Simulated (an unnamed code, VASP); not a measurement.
# Mo2C in two plane-wave programs, part 2 of 2

One calculation is typed for both programs; each brings its own data sets. How far apart do they land? The cell is taken from a series of runs on this material, whose earlier steps may have relaxed, scaled, displaced or heated it; both programs get it as it stands.

VASP 6.6.1 and the unnamed code.

So far: Starting point; the unnamed code: zone-centre phonons, PBEsol.

### Step 3. VASP: zone-centre phonons, PBEsol

Level of this step: PBEsol; plane waves and PAW (C, Mo_sv) (VASP).

The same cell, functional, mesh and smearing now go to VASP, with its own data sets.

Lines of VASP's logs that name or quote its potential files are left out.

INCAR reads:

```
SYSTEM = Mo2C
PREC = Accurate
ENCUT = 600
EDIFF = 1E-08
NELM = 120
ISMEAR = 1
SIGMA = 0.2
LREAL = .FALSE.
ALGO = Normal
GGA = PS
NBANDS = 22
LASPH = .TRUE.
LORBIT = 11
LWAVE = .FALSE.
LCHARG = .FALSE.
ISIF = 2
LDIPOL = .TRUE.
IDIPOL = 3
DIPOL = 0.5 0.5 0.35
LVHAR = .TRUE.
IBRION = 8
GGA_COMPAT = .FALSE.
NELMDL = -8
KPAR = 2
```

POSCAR reads:

```
Mo2C
1.0
    2.9598989270      0.0000000000      0.0000000000
   -1.4799494635      2.5377141868      0.0000000000
    0.0000000000      0.0000000000     28.6000000000
C Mo
1 2
Direct
    0.0000000000      0.0000000000      0.3496503497
    0.3337837112      0.6675674224      0.3908931482
    0.6662162888      0.3324325776      0.3084075511
```

KPOINTS reads:

```
Automatic mesh
0
Gamma
18 18 1
0 0 0
```

The projector-augmented-wave data sets are C and Mo_sv (PBE family, release 64).

Run with:

```console
$ mpirun -np 2 vasp_std
```

Numbers of over 12 decimals in the logs are rounded to 6 here.

What it wrote:

```text
[banner, memory and clock lines left out]
running    2 mpi-ranks, on    1 nodes
 distrk:  each k-point on    1 cores,    2 groups
 distr:  one band on    1 cores,    1 groups

 POSCAR found type information on POSCAR C Mo
 POSCAR found :  2 types and       3 ions
|                                                                             |
|               ----> ADVICE to this user running VASP <----                  |
|                                                                             |
|     You enforced a specific xc type in the INCAR file but a different       |
|     [... a line on the potential file left out ...]
|     I HOPE YOU KNOW WHAT YOU ARE DOING!                                     |
|                                                                             |

 LDA part: xc-table for (Slater+PW92), standard interpolation
 POSCAR, INCAR and KPOINTS ok, starting setup
 FFT: planning ... GRIDC
 FFT: planning ... GRID_SOFT
 FFT: planning ... GRID
 WAVECAR not read
 entering main loop
       N       E                     dE             d eps       ncg     rms          rms(c)
DAV:   1     0.279301580735E+03    0.27930E+03   -0.19183E+04  5444   0.130E+03
DAV:   2    -0.204561406878E+02   -0.29976E+03   -0.28941E+03  5368   0.334E+02
DAV:   3    -0.353126078160E+02   -0.14856E+02   -0.14120E+02  4962   0.668E+01
DAV:   4    -0.358361057551E+02   -0.52350E+00   -0.51407E+00  5250   0.112E+01
DAV:   5    -0.358492888513E+02   -0.13183E-01   -0.13172E-01  4954   0.157E+00
DAV:   6    -0.358498238326E+02   -0.53498E-03   -0.53491E-03  5498   0.268E-01
DAV:   7    -0.358498324923E+02   -0.86597E-05   -0.86595E-05  5090   0.311E-02
DAV:   8    -0.358498326344E+02   -0.14210E-06   -0.14191E-06  5462   0.418E-03    0.377E+01
DAV:   9    -0.308909747855E+02    0.49589E+01   -0.26778E+01  4274   0.340E+01    0.695E+00
DAV:  10    -0.307005183413E+02    0.19046E+00   -0.13378E+00  4448   0.866E+00    0.497E+00
DAV:  11    -0.306518858683E+02    0.48632E-01   -0.19734E-01  4952   0.261E+00    0.433E-01
DAV:  12    -0.306485378190E+02    0.33480E-02   -0.15843E-02  4832   0.684E-01    0.201E-01
DAV:  13    -0.306482626845E+02    0.27513E-03   -0.19901E-03  5024   0.352E-01    0.751E-02
DAV:  14    -0.306485218487E+02   -0.25916E-03   -0.21096E-04  5138   0.768E-02    0.431E-02
[...]
DAV:  21    -0.306498738366E+02   -0.11606E-04   -0.18919E-07  4416   0.111E-03    0.639E-04
DAV:  22    -0.306498929541E+02   -0.19117E-04   -0.82102E-07  3834   0.156E-03    0.456E-04
DAV:  23    -0.306498988008E+02   -0.58467E-05   -0.21340E-07  3984   0.130E-03    0.477E-04
DAV:  24    -0.306499011374E+02   -0.23366E-05   -0.77593E-08  3954   0.735E-04    0.712E-05
DAV:  25    -0.306499018167E+02   -0.67925E-06   -0.18636E-08  3518   0.285E-04    0.367E-05
DAV:  26    -0.306499019434E+02   -0.12673E-06   -0.19735E-09  3138   0.122E-04    0.224E-05
DAV:  27    -0.306499019655E+02   -0.22121E-07   -0.19855E-11  2998   0.678E-05    0.939E-06
DAV:  28    -0.306499019717E+02   -0.61509E-08    0.22813E-10  2920   0.466E-05
   1 F= -.30649902E+02 E0= -.30652168E+02  d E =0.679919E-02
 Linear response reoptimize wavefunctions to high precision
DAV:   1    -0.306499019707E+02    0.96452E-09    0.39133E-10  3010   0.264E-05
DAV:   2    -0.306499019707E+02    0.00000E+00    0.42630E-10  2914   0.963E-06
 Linear response DOF=           6
 Linear response progress:
  Degree of freedom:   1/  6
       N       E                     dE             d eps       ncg     rms          rms(c)
RMM:   1    -0.127274899012E+00   -0.12727E+00    0.49487E-03  8689   0.184E+00
RMM:   2    -0.116284295894E+00    0.10991E-01   -0.11545E-02  6146   0.454E-01    0.300E-01
RMM:   3    -0.116630087851E+00   -0.34579E-03   -0.16718E-03  6220   0.189E-01    0.161E-01
RMM:   4    -0.117542284604E+00   -0.91220E-03   -0.82024E-04  6352   0.138E-01    0.203E-02
RMM:   5    -0.117415188567E+00    0.12710E-03   -0.47010E-05  6675   0.376E-02    0.443E-03
RMM:   6    -0.117412844147E+00    0.23444E-05   -0.52427E-06  7387   0.880E-03    0.186E-03
RMM:   7    -0.117404635291E+00    0.82089E-05   -0.34059E-07  6369   0.246E-03    0.422E-04
RMM:   8    -0.117410904295E+00   -0.62690E-05   -0.61939E-08  7071   0.104E-03    0.171E-04
RMM:   9    -0.117410890730E+00    0.13565E-07   -0.25686E-09  7279   0.304E-04    0.150E-05
[...]
RMM:  12    -0.117429829446E+00   -0.26153E-08    0.11192E-09  6751   0.225E-05    0.303E-06
 first order change of Fermi-energy   0.59633E-03
 force on displaced ion       1 direction 2 :  -0.000 -17.676  -0.345
 Linear response progress:
  Degree of freedom:   3/  6
       N       E                     dE             d eps       ncg     rms          rms(c)
RMM:   1    -0.161907849975E+00   -0.16191E+00   -0.57535E-02 11112   0.222E+00
RMM:   2    -0.148723671820E+00    0.13184E-01   -0.14790E-02  6309   0.662E-01    0.817E-01
RMM:   3    -0.199032809805E+00   -0.50309E-01   -0.66811E-02  7597   0.975E-01    0.123E+00
RMM:   4    -0.142559296261E+00    0.56474E-01   -0.53950E-02  7410   0.991E-01    0.597E-01
RMM:   5    -0.141718521138E+00    0.84078E-03   -0.46848E-04  5927   0.177E-01    0.312E-01
RMM:   6    -0.139647776831E+00    0.20707E-02   -0.12816E-03  5946   0.170E-01    0.890E-03
RMM:   7    -0.139628939276E+00    0.18838E-04   -0.89570E-05  6934   0.382E-02    0.676E-03
[...]
RMM:   2    -0.549366735666E+00    0.20632E+00   -0.30632E-01 10450   0.395E+00    0.214E-01
RMM:   3    -0.548020912159E+00    0.13458E-02   -0.11323E-02 14514   0.623E-01    0.125E-01
RMM:   4    -0.546547294537E+00    0.14736E-02   -0.19611E-03 15605   0.234E-01    0.403E-02
RMM:   5    -0.546420839275E+00    0.12646E-03   -0.32170E-04 16720   0.792E-02    0.933E-03
RMM:   6    -0.546503026314E+00   -0.82187E-04   -0.30552E-04 15162   0.328E-02    0.122E-02
RMM:   7    -0.546545411900E+00   -0.42386E-04   -0.29610E-04 14639   0.190E-02    0.311E-03
RMM:   8    -0.546642928607E+00   -0.97517E-04   -0.20773E-04 13904   0.129E-02    0.135E-03
RMM:   9    -0.546642486344E+00    0.44226E-06   -0.11862E-04 15525   0.574E-03    0.337E-04
RMM:  10    -0.546639606299E+00    0.28800E-05   -0.78085E-05 15517   0.309E-03    0.121E-04
RMM:  11    -0.546638672399E+00    0.93390E-06   -0.50445E-05 16139   0.182E-03    0.119E-04
RMM:  12    -0.546640264179E+00   -0.15918E-05   -0.33309E-05 15169   0.120E-03    0.700E-05
RMM:  13    -0.546641888535E+00   -0.16244E-05   -0.20863E-05 15590   0.795E-04    0.352E-05
RMM:  14    -0.546643247354E+00   -0.13588E-05   -0.13315E-05 15626   0.532E-04    0.106E-05
RMM:  15    -0.546642847072E+00    0.40028E-06   -0.83293E-06 14335   0.324E-04    0.223E-05
RMM:  16    -0.546642845246E+00    0.18259E-08   -0.55808E-06 17028   0.203E-04    0.302E-05
RMM:  17    -0.546642900684E+00   -0.55438E-07   -0.36527E-06 15448   0.135E-04    0.334E-05
RMM:  18    -0.546642897831E+00    0.28527E-08   -0.24215E-06 15016   0.899E-05    0.372E-05
RMM:  19    -0.546642927991E+00   -0.30159E-07   -0.16203E-06 15518   0.625E-05    0.382E-05
RMM:  20    -0.546642969431E+00   -0.41441E-07   -0.10607E-06 15556   0.439E-05    0.381E-05
 first order change of Fermi-energy  -0.12985E-02
 force on displaced ion       2 direction 1 :  -8.879   0.025  -0.001
 Linear response progress:
  Degree of freedom:   5/  6
       N       E                     dE             d eps       ncg     rms          rms(c)
RMM:   1    -0.754282841541E+00   -0.75428E+00    0.37415E+00  4107   0.208E+01
RMM:   2    -0.547857858799E+00    0.20642E+00   -0.30830E-01  5834   0.398E+00    0.216E-01
RMM:   3    -0.546521961582E+00    0.13359E-02   -0.11454E-02  7981   0.625E-01    0.126E-01
[... 14 lines left out ...]
RMM:  18    -0.545132720497E+00   -0.84440E-07   -0.22085E-07  8282   0.449E-05    0.192E-06
RMM:  19    -0.545132673492E+00    0.47005E-07   -0.13003E-07  7314   0.283E-05    0.700E-07
RMM:  20    -0.545132732409E+00   -0.58917E-07   -0.91399E-08  7733   0.209E-05    0.110E-06
RMM:  21    -0.545132711830E+00    0.20579E-07   -0.57232E-08  6848   0.128E-05    0.178E-07
RMM:  22    -0.545132711544E+00    0.28642E-09   -0.38077E-08  5523   0.848E-06    0.280E-07
 first order change of Fermi-energy  -0.55751E-03
 force on displaced ion       2 direction 2 :  -0.000  -9.361   0.103
 Linear response progress:
  Degree of freedom:   6/  6
       N       E                     dE             d eps       ncg     rms          rms(c)
RMM:   1    -0.108502889806E+01   -0.10850E+01    0.37977E+00  4959   0.206E+01
RMM:   2    -0.887561682603E+00    0.19747E+00   -0.32354E-01  5979   0.410E+00    0.148E+00
RMM:   3    -0.173266107581E+01   -0.84510E+00   -0.10275E+00  7492   0.403E+00    0.542E+00
RMM:   4    -0.764409502633E+00    0.96825E+00   -0.38855E-01  8071   0.280E+00    0.697E-01
RMM:   5    -0.756171010032E+00    0.82385E-02   -0.56453E-02  8993   0.893E-01    0.159E-01
RMM:   6    -0.756699350930E+00   -0.52834E-03   -0.79788E-03  8682   0.370E-01    0.543E-02
RMM:   7    -0.756983606763E+00   -0.28426E-03   -0.18416E-03  8916   0.155E-01    0.213E-02
RMM:   8    -0.757013551430E+00   -0.29945E-04   -0.27048E-04  8020   0.705E-02    0.107E-02
RMM:   9    -0.757079824725E+00   -0.66273E-04   -0.94953E-05  8985   0.326E-02    0.634E-03
RMM:  10    -0.757156426009E+00   -0.76601E-04    0.54173E-07  7775   0.174E-02    0.430E-03
RMM:  11    -0.757223795924E+00   -0.67370E-04    0.60269E-06  8236   0.104E-02    0.171E-03
RMM:  12    -0.757242971949E+00   -0.19176E-04   -0.48568E-06  7762   0.679E-03    0.146E-03
RMM:  13    -0.757240396591E+00    0.25754E-05    0.30519E-07  7512   0.437E-03    0.707E-04
RMM:  14    -0.757230423614E+00    0.99730E-05    0.51472E-07  8119   0.286E-03    0.738E-04
[...]
RMM:  20    -0.757193959101E+00   -0.11722E-05   -0.18064E-09  7855   0.144E-04    0.229E-05
RMM:  21    -0.757194662724E+00   -0.70362E-06    0.57162E-08  7606   0.844E-05    0.186E-05
RMM:  22    -0.757196034546E+00   -0.13718E-05   -0.41627E-09  7966   0.805E-05    0.126E-05
RMM:  23    -0.757196648928E+00   -0.61438E-06    0.20772E-09  8156   0.387E-05    0.649E-06
RMM:  24    -0.757197029711E+00   -0.38078E-06   -0.17860E-08  6972   0.295E-05    0.325E-06
RMM:  25    -0.757197081553E+00   -0.51842E-07   -0.25654E-08  7161   0.174E-05    0.648E-07
RMM:  26    -0.757197108529E+00   -0.26977E-07   -0.18965E-08  7217   0.959E-06    0.808E-07
RMM:  27    -0.757197103566E+00    0.49633E-08   -0.27453E-09  6428   0.523E-06    0.607E-07
 first order change of Fermi-energy  -0.72399E+00
 force on displaced ion       2 direction 3 :  -0.000   0.116 -46.052
 Linear response finished
```

From OUTCAR (step 3):

```text
ion  position               nearest neighbor table
   1  0.000  0.000  0.350-   2 2.06   3 2.06   2 2.07   2 2.07   3 2.07   3 2.07
   2  0.334  0.668  0.391-   1 2.06   1 2.07   1 2.07   3 2.90   3 2.91   3 2.91
   3  0.666  0.332  0.308-   1 2.06   1 2.07   1 2.07   2 2.90   2 2.91   2 2.91

  LATTYP: Found a base centered orthorhombic cell.
 ALAT       =     2.9598989270
 B/A-ratio  =     1.7147302995
 C/A-ratio  =     9.6624921004

 Subroutine GETGRP returns: Found  4 space group operations
 (whereof  2 operations were pure point group operations)

The static configuration has the point symmetry C_1h.
 The point group associated with its full space group is C_2h.

 Found     91 irreducible k-points:

   k-points           NKPTS =     91   k-points in BZ     NKDIM =     91   number of bands    NBANDS=     22

   dimension x,y,z NGX =    24 NGY =   24 NGZ =  240
   dimension x,y,z NGXF=    48 NGYF=   48 NGZF=  480

   ENCUT  =  600.0 eV  44.10 Ry    6.64 a.u.   5.91  5.87 57.12*2*pi/ulx,y,z

   NELECT =      32.0000    total number of electrons

 k-points in reciprocal lattice and weights: Automatic mesh
   0.00000000  0.00000000  0.00000000       0.003
   0.05555556  0.00000000  0.00000000       0.012
   0.11111111  0.00000000  0.00000000       0.012
   0.16666667  0.00000000  0.00000000       0.012
   0.22222222  0.00000000  0.00000000       0.012
   0.27777778  0.00000000  0.00000000       0.012
   0.33333333  0.00000000  0.00000000       0.012
   0.38888889 -0.00000000  0.00000000       0.012
   0.44444444  0.00000000  0.00000000       0.012
[...]
0.11111111  0.44444444  0.00000000       0.006
   0.00000000  0.50000000  0.00000000       0.003

 dipolmoment           0.000000      0.000000     -0.000000 electrons x Angstroem

 average (electrostatic) potential at core
       1 -57.7654       2 -83.7167       3 -83.7167

  Total       -0.1465571      0.6949987      0.0322056      0.0000000     -0.0009907      0.0000000
  in kB       -1.0930291      5.1833308      0.2401908      0.0000000     -0.0073889      0.0000000
  external PRESSURE =       1.4434975 kB  Pullay stress =       0.0000000 kB

  energy-cutoff  :      600.00
  volume of cell :      214.83
      direct lattice vectors                 reciprocal lattice vectors
     2.959898927  0.000000000  0.000000000     0.337849374  0.197027704  0.000000000
    -1.479949463  2.537714187  0.000000000     0.000000000  0.394055408  0.000000000
     0.000000000  0.000000000 28.600000000     0.000000000  0.000000000  0.034965035

 POSITION                                       TOTAL-FORCE (eV/Angst)
 -----------------------------------------------------------------------------------
      0.00000      0.00000     10.00000         0.000000      0.000000      0.000000
      0.00000      1.69410     11.17954        -0.000000     -0.000488      0.033124
      1.47995      0.84362      8.82046         0.000000      0.000488     -0.033124
 -----------------------------------------------------------------------------------
    total drift:                                0.000000      0.000001     -0.000047

 Eigenvectors and eigenvalues of the dynamical matrix
 ----------------------------------------------------

   1 f  =   22.201198 THz   139.494240 2PiTHz  740.552247 cm-1    91.816735 meV
             X         Y         Z           dx          dy          dz
      0.000000  0.000000 10.000000    -0.000000    0.051350    0.616986
      0.000000  1.694095 11.179544     0.000000   -0.009100   -0.555214
      1.479949  0.843619  8.820456    -0.000000   -0.009100   -0.555214

   2 f  =   19.542272 THz   122.787716 2PiTHz  651.860025 cm-1    80.820306 meV
             X         Y         Z           dx          dy          dz
      0.000000  0.000000 10.000000     0.000000   -0.968729    0.027449
      0.000000  1.694095 11.179544    -0.000000    0.171344   -0.032354
      1.479949  0.843619  8.820456    -0.000000    0.171344   -0.032354

   3 f  =   19.187262 THz   120.557125 2PiTHz  640.018182 cm-1    79.352105 meV
             X         Y         Z           dx          dy          dz
      0.000000  0.000000 10.000000     0.970064    0.000000   -0.000000
      0.000000  1.694095 11.179544    -0.171720   -0.000000    0.000000
      1.479949  0.843619  8.820456    -0.171720   -0.000000    0.000000

   4 f  =    6.568199 THz    41.269209 2PiTHz  219.091522 cm-1    27.163874 meV
             X         Y         Z           dx          dy          dz
      0.000000  0.000000 10.000000     0.000000   -0.000000   -0.000000
      0.000000  1.694095 11.179544    -0.000000   -0.039465    0.706005
      1.479949  0.843619  8.820456     0.000000    0.039465   -0.706005

   5 f  =    5.013406 THz    31.500161 2PiTHz  167.229235 cm-1    20.733773 meV
             X         Y         Z           dx          dy          dz
      0.000000  0.000000 10.000000     0.000000   -0.000000   -0.000000
      0.000000  1.694095 11.179544    -0.000000   -0.706005   -0.039465
      1.479949  0.843619  8.820456     0.000000    0.706005    0.039465

   6 f  =    4.850511 THz    30.476658 2PiTHz  161.795622 cm-1    20.060091 meV
             X         Y         Z           dx          dy          dz
      0.000000  0.000000 10.000000    -0.000000   -0.000000   -0.000000
      0.000000  1.694095 11.179544     0.707107   -0.000000   -0.000000
      1.479949  0.843619  8.820456    -0.707107    0.000000    0.000000

   7 f/i=    0.000963 THz     0.006053 2PiTHz    0.032133 cm-1     0.003984 meV
             X         Y         Z           dx          dy          dz
      0.000000  0.000000 10.000000    -0.000000   -0.242664    0.000010
      0.000000  1.694095 11.179544    -0.000000   -0.685972    0.000027
      1.479949  0.843619  8.820456    -0.000000   -0.685972    0.000027

   8 f/i=    0.002720 THz     0.017092 2PiTHz    0.090739 cm-1     0.011250 meV
             X         Y         Z           dx          dy          dz
      0.000000  0.000000 10.000000     0.242849   -0.000000    0.000000
      0.000000  1.694095 11.179544     0.685939   -0.000000    0.000000
      1.479949  0.843619  8.820456     0.685939   -0.000000    0.000000

   9 f/i=   17.223483 THz   108.218333 2PiTHz  574.513542 cm-1    71.230569 meV
             X         Y         Z           dx          dy          dz
      0.000000  0.000000 10.000000     0.000000    0.006470   -0.786495
      0.000000  1.694095 11.179544     0.000000   -0.001168   -0.436681
      1.479949  0.843619  8.820456     0.000000   -0.001168   -0.436681

 ELASTIC MODULI CONTR FROM IONIC RELAXATION (kBar)
 Direction    XX          YY          ZZ          XY          YZ          ZX
 --------------------------------------------------------------------------------
 XX        -428.6283   -417.7538   -359.3192      0.0000     20.5383     -0.0000
 YY        -417.7538   -427.5293   -354.1899      0.0000    -30.2614     -0.0000
 ZZ        -359.3192   -354.1899   -301.9975      0.0000      7.3788     -0.0000
 XY           0.0000      0.0000      0.0000     -1.9584      0.0000     17.9394
 YZ          20.5383    -30.2614      7.3788      0.0000   -125.0608     -0.0000
 ZX          -0.0000     -0.0000     -0.0000     17.9394     -0.0000   -164.3304
 --------------------------------------------------------------------------------

 vacuum level on the upper side and lower side of the slab         3.009         3.009
```

### Step 4. Comparison

Known differences besides the potentials themselves: the unnamed code cuts the interaction across the vacuum, VASP repeats the sheet with a dipole correction (LDIPOL); the cutoff is 420 eV in the unnamed code and 600 eV in VASP; the unnamed code makes its cores anew for this functional, VASP keeps those of its PBE data sets. Total energies have different zeros and are not compared.

The two programs side by side:

| quantity | unnamed code | VASP | difference |
| --- | --- | --- | --- |
| frequency 1 of the sorted lists (cm⁻¹) | 0.0 | -574.5 | +574.5 |

That frequency is where the two lists differ most. Here are all the zone-centre modes by rising frequency (cm⁻¹; imaginary ones negative). Three are rigid translations and should lie at zero:

| program | modes |
| --- | --- |
| unnamed code | 0.0, 0.0, 0.0, 161.4, 166.9, 218.6, 639.4, 649.9, 677.0 |
| VASP | -574.5, -0.1, 0.0, 161.8, 167.2, 219.1, 640.0, 651.9, 740.6 |

Not compared: the zone-centre modes one by one (VASP has an acoustic mode far from zero). Where the cell holds vacuum, a pressure given here is an average over it and none of the material.

### Step 5. Summary of results

```json
{"difference in frequency 1 of the sorted lists (zone-centre phonons, PBEsol)": "575 cm⁻¹"}
```

In words: The difference in frequency 1 of the sorted lists is 575 cm⁻¹ (zone-centre phonons, PBEsol). What causes the difference of the zone-centre phonons, PBEsol pair stays open here. How closely two codes agree says nothing of how well the functional describes the real material.

### Rerun: the dipole correction in a response run

The input of VASP's phonon run in step 3 combines linear response (IBRION = 8) with the dipole correction (LDIPOL). VASP doesn't warn of that, but in this version the combination can spoil the modes that move atoms along the normal. The modes show it: a free slab can be moved in any direction at no cost, so three of them must be zero, yet only two lie within 10 cm⁻¹ of zero.

The rerun leaves the dipole correction out. Changes to INCAR:

```diff
-LDIPOL = .TRUE.
-IDIPOL = 3
-DIPOL = 0.5 0.5 0.35
-LVHAR = .TRUE.
-KPAR = 2
+KPAR = 8
```

KPAR shares the k points among the ranks. Before and after:

| run | LDIPOL |
| --- | --- |
| first run | on |
| rerun | off |
| finite displacements | on |

The modes in cm⁻¹, with imaginary ones negative and each column sorted, so that a row need not be the same vibration throughout:

| no. | first run | rerun | finite displacements | unnamed code, unchanged |
| --- | --- | --- | --- | --- |
| 1 | -574.5 | -0.2 | 0.0 | 0.0 |
| 2 | -0.1 | 0.0 | 0.0 | 0.0 |
| 3 | 0.0 | 0.0 | 0.0 | 0.0 |
| 4 | 161.8 | 161.6 | 161.6 | 161.4 |
| 5 | 167.2 | 167.2 | 167.0 | 166.9 |
| 6 | 219.1 | 219.5 | 219.5 | 218.6 |
| 7 | 640.0 | 640.0 | 639.9 | 639.4 |
| 8 | 651.9 | 650.5 | 650.4 | 649.9 |
| 9 | 740.6 | 677.3 | 677.4 | 677.0 |

Finite displacements (IBRION = 6) are an independent check, and do work with the dipole correction. Row by row, the rerun and that check differ by at most 0.3 cm⁻¹. The first run was on 2 MPI ranks of Intel Xeon Platinum 8488C (Sapphire Rapids), shared host. The new runs used another build of VASP 6.6.1, on 8 MPI ranks of AMD EPYC (Zen 3) in a virtual machine, shared host.

Row by row, the first run and the rerun differ most at no. 1 (-574.5 against -0.2 cm⁻¹) and no. 9 (740.6 against 677.3 cm⁻¹). Row by row, the rerun and the unnamed code differ by at most 0.9 cm⁻¹. The new values replace the first ones. The other numbers above are still those of the first settings.

[Lines on the potential files, build, host, timing and source positions are cut from VASP's logs without a mark.]

[Logs are printed without paths, hosts, clocks, repeated set-up lines and the standing remarks that a program may print on its own settings, such as how far it seeks lower states.]

[Hosts, paths, dates, database ids (printed as entryN), source tags and the programs' standing remarks are cut or masked in the printed files.]

[VASP runs that did not converge can be left out without a line of their own.]
